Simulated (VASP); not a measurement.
# Si (Fd-3m) in VASP: further runs

Si is run at these levels: r2SCAN, PBE; tasks: dielectric tensor, G0W0 quasiparticle levels.

Program: VASP 6.6.1. These are calculated values, not measurements. Logs are shortened: lines on timing, memory, paths and dates and some standing lists are left out, and cuts for length are marked.

### 1 The cell of the first run

It takes space group Fd-3m (No. 227, cubic). Conventional cell: a = 5.444 Å, b = 5.444 Å, c = 5.444 Å, α = 90.00°, β = 90.00°, γ = 90.00°. Within 3.1 Å of Si (site symmetry -43m) lie 4 Si at 2.36 Å.

### 2 Dielectric tensor, r2SCAN

The input, INCAR:

```
SYSTEM = Si
ALGO = Normal
EDIFF = 1E-8
ENCUT = 520
ISIF = 2
ISMEAR = 0
LASPH = .True.
LCALCEPS = .True.
LCHARG = .False.
LMIXTAU = .True.
LREAL = .False.
LWAVE = .False.
METAGGA = R2SCAN
NELM = 60
PREC = Accurate
SIGMA = 0.01
```

The input, KPOINTS:

```
k-points
0
Gamma
  6 6 6
  0 0 0
```

The input, POSCAR:

```
Si
1.0
    0.0000000000      2.7221188733      2.7221188733
    2.7221188733      0.0000000000      2.7221188733
    2.7221188733      2.7221188733      0.0000000000
Si
2
Direct
    0.0000000000      0.0000000000      0.0000000000
    0.2500000000      0.2500000000      0.2500000000
```

Potentials or basis: VASP PAW PBE potentials, release 64 (Si).

Command:

```sh
> cat potpaw_PBE.64/Si/POTCAR > POTCAR
> mpirun -np 1 vasp_std > vasp.out
```

OUTCAR:

```text
SYSTEM = Si
   EDIFF = 1E-8
   ENCUT = 520
   ISIF = 2
   ISMEAR = 0
   LASPH = .True.
   LREAL = .False.
   METAGGA = R2SCAN
   NELM = 60
   PREC = Accurate

 ion  position               nearest neighbor table
   1  0.000  0.000  0.000-   2 2.36   2 2.36   2 2.36   2 2.36
   2  0.250  0.250  0.250-   1 2.36   1 2.36   1 2.36   1 2.36

  LATTYP: Found a face centered cubic cell.
 ALAT       =     5.4442377466

  Lattice vectors:

 A1 = (   0.0000000000,   2.7221188733,   2.7221188733)
 A2 = (   2.7221188733,   0.0000000000,   2.7221188733)
 A3 = (   2.7221188733,   2.7221188733,   0.0000000000)

Analysis of symmetry for initial positions (statically):
=====================================================================
 Subroutine PRICEL returns:
 Original cell was already a primitive cell.

 Routine SETGRP: Setting up the symmetry group for a
 face centered cubic supercell.

 Subroutine GETGRP returns: Found 48 space group operations
 (whereof 24 operations were pure point group operations)
 out of a pool of 48 trial point group operations.

The static configuration has the point symmetry T_d .
 The point group associated with its full space group is O_h .

Analysis of symmetry for dynamics (positions and initial velocities):
=====================================================================
 Subroutine PRICEL returns:
 Original cell was already a primitive cell.

 Routine SETGRP: Setting up the symmetry group for a
 face centered cubic supercell.

 Subroutine GETGRP returns: Found 48 space group operations
 (whereof 24 operations were pure point group operations)
 out of a pool of 48 trial point group operations.

The dynamic configuration has the point symmetry T_d .
 The point group associated with its full space group is O_h .

 Subroutine INISYM returns: Found 48 space group operations
 (whereof 24 operations are pure point group operations),
 and found     1 'primitive' translations

----------------------------------------------------------------------------------------

                                     Primitive cell

  volume of cell :      40.3414

  direct lattice vectors                    reciprocal lattice vectors
     0.000000000  2.722118873  2.722118873    -0.183680443  0.183680443  0.183680443
     2.722118873  0.000000000  2.722118873     0.183680443 -0.183680443  0.183680443
     2.722118873  2.722118873  0.000000000     0.183680443  0.183680443 -0.183680443

  length of vectors
     3.849657429  3.849657429  3.849657429     0.318143859  0.318143859  0.318143859

  position of ions in fractional coordinates (direct lattice)
     0.000000000  0.000000000  0.000000000
     0.250000000  0.250000000  0.250000000

  ion indices of the primitive-cell ions
   primitive index   ion index
                 1           1
                 2           2

----------------------------------------------------------------------------------------

 KPOINTS: k-points

Automatic generation of k-mesh.
 Grid dimensions read from file:
 generate k-points for:    6    6    6

 Generating k-lattice:

  Cartesian coordinates                     Fractional coordinates (reciprocal lattice)
    -0.030613407  0.030613407  0.030613407     0.166666667  0.000000000  0.000000000
     0.030613407 -0.030613407  0.030613407     0.000000000  0.166666667  0.000000000
     0.030613407  0.030613407 -0.030613407     0.000000000  0.000000000  0.166666667

  Length of vectors
     0.053023977  0.053023977  0.053023977

  Shift w.r.t. Gamma in fractional coordinates (k-lattice)
     0.000000000  0.000000000  0.000000000

 Subroutine IBZKPT returns following result:
 ===========================================

 Found     16 irreducible k-points:

 Following reciprocal coordinates:
            Coordinates               Weight
  0.000000  0.000000  0.000000      1.000000
  0.166667  0.000000  0.000000      8.000000
  0.333333  0.000000  0.000000      8.000000
  0.500000  0.000000  0.000000      4.000000
  0.166667  0.166667  0.000000      6.000000
  0.333333  0.166667  0.000000     24.000000
[... 8 lines left out ...]
 -0.333333  0.333333  0.166667     24.000000
 -0.333333  0.500000  0.166667     12.000000
   k-points           NKPTS =     16   k-points in BZ     NKDIM =     16   number of bands    NBANDS=      8
   number of dos      NEDOS =    301   number of ions     NIONS =      2
   total plane-waves  NPLWV =  27000
   dimension x,y,z NGX =    30 NGY =   30 NGZ =   30
   dimension x,y,z NGXF=    60 NGYF=   60 NGZF=   60
   ions per type =               2
   NGX,Y,Z   is equivalent  to a cutoff of  12.96, 12.96, 12.96 a.u.
   NGXF,Y,Z  is equivalent  to a cutoff of  25.91, 25.91, 25.91 a.u.
 SYSTEM =  Si
   PREC   = accura    normal or accurate (medium, high low for compatibility)
   ISTART =      0    job   : 0-new  1-cont  2-samecut
   ICHARG =      2    charge: 1-file 2-atom 10-const
   ISPIN  =      1    spin polarized calculation?
   LNONCOLLINEAR =      F non collinear calculations
   LSORBIT =      F    spin-orbit coupling
   LASPH  =      T    aspherical Exc in radial PAW
   ENCUT  =  520.0 eV  38.22 Ry    6.18 a.u.   7.16  7.16  7.16*2*pi/ulx,y,z
   NELM   =     60;   NELMIN=  2; NELMDL= -5     # of ELM steps
   EDIFF  = 0.1E-07   stopping-criterion for ELM
   LREAL  =      F    real-space projection
   EDIFFG = 0.1E-06   stopping-criterion for IOM
   NSW    =      0    number of steps for IOM
   IBRION =     -1    ionic relax: 0-MD 1-quasi-New 2-CG
   NFREE  =      0    steps in history (QN), initial steepest desc. (CG)
   ISIF   =      2    stress and relaxation
   ISYM   =      2    0-nonsym 1-usesym 2-fastsym
   POTIM  = 0.5000    time-step for ionic-motion
   TEBEG  =    0.0;   TEEND  =   0.0 temperature during run
   PSTRESS=    0.0 pullay stress
   NELECT =       8.0000    total number of electrons
   NUPDOWN=      -1.0000    fix difference up-down
   EMIN   =  10.00;   EMAX   =-10.00  energy-range for DOS
   EFERMI =   0.00;   METHOD = LEGACY
   ISMEAR =     0;   SIGMA  =   0.01  broadening in eV -4-tet -1-fermi 0-gaus
   EFERMI_NEDOS =   21; number of points for ismear=-14 and -15
   IALGO  =     38    algorithm
   IMIX   =      4    mixing-type and parameters
     AMIX     =   0.40;   BMIX     =  1.00
     AMIX_MAG =   1.60;   BMIX_MAG =  1.00
  volume/ion in A,a.u.               =      20.17       136.12
  Fermi-wavevector in a.u.,A,eV,Ry     =   0.954672  1.804069 12.400344  0.911400
  Thomas-Fermi vector in A             =   2.083440
   LORBIT       =      0    0 simple, 1 ext, 2 COOP (PROOUT), +10 PAW based schemes
   METAGGA = R2SCAN    functional components
   LHFCALC =     F    Hartree Fock is set to
   AEXX    =    0.0000 exact exchange contribution
   IVDW    =     0    specifies the selected vdW correction
   LEPSILON=     F    determine dielectric tensor
   LRPA    =     F    only Hartree local field effects (RPA)
   LRPA       =     F
 non-spin polarized calculation
 Gauss-broadening in eV      SIGMA  =   0.01
  energy-cutoff  :      520.00
  volume of cell :       40.34
 maximum number of plane-waves:      1106
 NGX is ok and might be reduce to    30
   NGX = 15   NGY = 15   NGZ = 15

 Total electronic dipole moment: p[elc]=(     0.00000    -0.00000    -0.00000 ) |e| Angst

 number of electron       8.0000001 magnetization

 Free energy of the ion-electron system (eV)
  ---------------------------------------------------
  ext. energy  EPLUGINS =         0.00000000
  ---------------------------------------------------
  free energy    TOTEN  =       -17.52908093 eV

  energy without entropy =      -17.52908093  energy(sigma->0) =      -17.52908093

 E-fermi :   5.7490     XC(G=0):  -9.8217

 val. band max:        5.6684747426   @ k =   0.0000   0.0000   0.0000
 cond. band min:   10000.0000000000   @ k =   0.0000   0.0000   0.0000
 fundamental gap:   9994.3315252574
 Fermi energy:         5.7490329596

 k-point     1 :       0.0000    0.0000    0.0000
  band No.  band energies     occupation
      1      -6.8051      2.00000
      2       5.6684      2.00000
      3       5.6684      2.00000
      4       5.6685      2.00000
      5   10000.0000      0.00000
      6   10000.0000      0.00000
      7   10000.0000      0.00000
      8   10000.0000      0.00000
[... 243 lines left out ...]
 k-point    24 :       0.0000    0.3333    0.1667
  band No.  band energies     occupation
      1      -5.4459      2.00000
      2       1.0806      2.00000
      3       3.6126      2.00000
      4       3.8374      2.00000
      5   10000.0000      0.00000
      6   10000.0000      0.00000
      7   10000.0000      0.00000
      8   10000.0000      0.00000

 [... further k-points ...]

------------------------ aborting loop because EDIFF is reached ----------------------------------------

            Ionic dipole moment: p[ion]=(     5.44424     5.44424     5.44424 ) |e| Angst

 Total electronic dipole moment: p[elc]=(     0.00007     0.00007     0.02278 ) |e| Angst

 MACROSCOPIC STATIC DIELECTRIC TENSOR (including local field effects)
 ------------------------------------------------------
          11.220223     0.000000    -0.000000
          -0.000000    11.220223     0.000000
           0.000000    -0.000000    11.220223
 ------------------------------------------------------

 PIEZOELECTRIC TENSOR (including local field effects) (e Angst)
          XX          YY          ZZ          XY          YZ          ZX
  --------------------------------------------------------------------------------
  x     0.00000     0.00000     0.00000     0.00000    -0.00000     0.00000
  y     0.00000     0.00000     0.00000    -0.00000     0.00000    -0.00000
  z     0.00000     0.00000     0.00000     0.00000     0.00000     0.00000

 PIEZOELECTRIC TENSOR (including local field effects) (C/m^2)
          XX          YY          ZZ          XY          YZ          ZX
  --------------------------------------------------------------------------------
  x     0.00000     0.00000     0.00000     0.00000    -0.00000     0.00000
  y     0.00000     0.00000     0.00000    -0.00000     0.00000    -0.00000
  z     0.00000     0.00000     0.00000     0.00000     0.00000     0.00000

 BORN EFFECTIVE CHARGES (including local field effects) (in |e|, cummulative output)
 ---------------------------------------------------------------------------------
 ion    1
    1     0.00000    -0.00000    -0.00000
    2     0.00000     0.00000    -0.00000
    3     0.00000     0.00000     0.00000
 ion    2
    1    -0.00000     0.00000    -0.00000
    2     0.00000    -0.00000    -0.00000
    3     0.00000     0.00000    -0.00000

  FORCE on cell =-STRESS in cart. coord.  units (eV):
  Direction    XX          YY          ZZ          XY          YZ          ZX
  --------------------------------------------------------------------------------------
  -------------------------------------------------------------------------------------
  Total       -0.0432658     -0.0432658     -0.0432658      0.0000000      0.0000000     -0.0000000
  in kB       -1.7183219     -1.7183219     -1.7183219      0.0000000      0.0000000     -0.0000000
  external PRESSURE =      -1.7183219 kB  Pullay stress =       0.0000000 kB

 VOLUME and BASIS-vectors are now :
 -----------------------------------------------------------------------------
  energy-cutoff  :      520.00
  volume of cell :       40.34
      direct lattice vectors                 reciprocal lattice vectors
     0.000000000  2.722118873  2.722118873    -0.183680443  0.183680443  0.183680443
     2.722118873  0.000000000  2.722118873     0.183680443 -0.183680443  0.183680443
     2.722118873  2.722118873  0.000000000     0.183680443  0.183680443 -0.183680443

 POSITION                                       TOTAL-FORCE (eV/Angst)
 -----------------------------------------------------------------------------------
      0.00000      0.00000      0.00000         0.000000     -0.000000      0.000000
      1.36106      1.36106      1.36106        -0.000000      0.000000     -0.000000
 -----------------------------------------------------------------------------------
    total drift:                               -0.000000     -0.000000     -0.000000

  FREE ENERGIE OF THE ION-ELECTRON SYSTEM (eV)
  ---------------------------------------------------
  free  energy   TOTEN  =       -17.5290809286 eV

  energy  without entropy=      -17.5290809286  energy(sigma->0) =      -17.52908093
```

Wall time 9.5 min (1 thread of Intel Xeon 6975P-C (Granite Rapids), shared host); peak memory 0.24 GiB.

What came out:

```
Band gap on the k mesh                  : 0.93 eV, indirect (least direct gap 2.75 eV)
Electronic dielectric tensor (diagonal) : 11.22
Born charges (mean of the diagonal)     : Si +0.00 e
```

Electronic dielectric tensor:
```
11.22  0.00  0.00
 0.00 11.22  0.00
 0.00  0.00 11.22
```

Born effective charge tensors (e):
atom 1, Si
```
0.00 0.00 0.00
0.00 0.00 0.00
0.00 0.00 0.00
```
atom 2, Si
```
0.00 0.00 0.00
0.00 0.00 0.00
0.00 0.00 0.00
```

Dipole moments of the cell (e·Å, modulo the quantum; the electronic one includes what the last applied field induces): ionic 5.444, 5.444, 5.444; electronic 0.000, 0.000, 0.023

Caveat: the PAW data sets were made with another functional, which shifts forces and pressure a little.

(Continued in part 2 of 2.)

Where the log of VASP gives a gap of about 10000 eV, its empty bands hold a placeholder energy. The results here don't use that gap.

A field or a displacement lowers the symmetry, so a later listing in VASP's log can have more k points than the NKPTS at its start.

A second look at the settings:

The output of one of the VASP runs behind these results (Si, r2SCAN, 6×6×6 mesh) holds a warning:

```
One or more components of EFIELD_PEAD are too large for comfort. In
all probability, you are too near to the onset of Zener tunneling.
Possible SOLUTIONS:
) Choose a smaller electric field.
) Use a less dense grid of k-points.
```

The finite field is too strong for this gap and k mesh. Near the onset of Zener tunnelling the polarised state is no longer stable, and the response needn't be linear. A weaker field also needs a tight EDIFF, as the signal shrinks with it.

So the calculation was run again with this line in the INCAR, all else as before:

```
EFIELD_PEAD = 0.002 0.002 0.002
```

The warning no longer appears.

|  | first run | second run |
| --- | --- | --- |
| electronic dielectric constant, mean of the diagonal | 11.22 | 11.28 |

Here the values hardly move, which could only be known by checking.

Both runs used VASP 6.6.1, the later one in a build with local bug fixes. The second took 5.3 min on one core of an Intel Xeon 6975P-C, on a shared host.
